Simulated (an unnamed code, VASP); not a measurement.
# MgO: VASP beside the unnamed code

```xyz
2
Lattice="0.0000 2.0796 2.0796 2.0796 0.0000 2.0796 2.0796 2.0796 0.0000" Properties=species:S:1:pos:R:3 pbc="T T T"
Mg    0.0000    0.0000    0.0000
O     2.0796    2.0796    2.0796
```

Alike in both runs: functional LDA; k mesh 8 × 8 × 8; occupations gaussian, width 0.1 eV; no spin polarisation.

The unnamed code relaxed the structure, and its values are those at the end. VASP's run is a single point on that final structure, the one shown.

|  | VASP | unnamed code |
| --- | --- | --- |
| version | VASP 6.6.1 | unnamed code |
| potentials or method | VASP PAW LDA potentials, release 64 (Mg_sv, O), cutoff 600 eV | scalar-relativistic, plane waves, PAW |
| valence electrons in the cell | 16 | 16 |

```csv
,VASP,unnamed code,unnamed code less VASP
gap on the k mesh at the Fermi level (eV),5.06,5.03,-0.023
least direct gap on the mesh (eV),5.06,5.03,-0.023
```

LDA's correlation is that of Perdew and Zunger in VASP and of Perdew and Wang (1992) in the unnamed code.

Noted on VASP's run: the cutoff is short for stress, so the pressure is rough.

A second look at the settings:

There is a fault in the input of the VASP run above. ENCUT = 600 eV leaves little margin over the default cutoff (ENMAX) of the Mg_sv potential. An incomplete basis shows most in the stress, where it acts as a false pressure (Pulay stress), and so also in a relaxed cell. The usual choice for stresses is about 1.3 times the largest ENMAX.

So the calculation was run again with this line in the INCAR, and nothing else changed:

```
ENCUT = 650
```

|  | first run | second run |
| --- | --- | --- |
| pressure (GPa) | 0.38 | -0.01 |
| gap on the k mesh (eV) | 5.06 | 5.06 |

With the change the pressure falls by 0.39 GPa. As far as this setting goes, the second run's values are the better ones. The other settings and the input cell are as before, and weren't tested.

Both runs used VASP 6.6.1, the later one in a build with local bug fixes that don't change this comparison.

Launch commands:

- VASP: `mpirun -np 1 vasp_std > vasp.out`
- unnamed code: `dft run input.yaml --threads 1 --pin off --max-ram 3072MiB --backend cpu --events-out ev --progress --plain --runs-dir out`
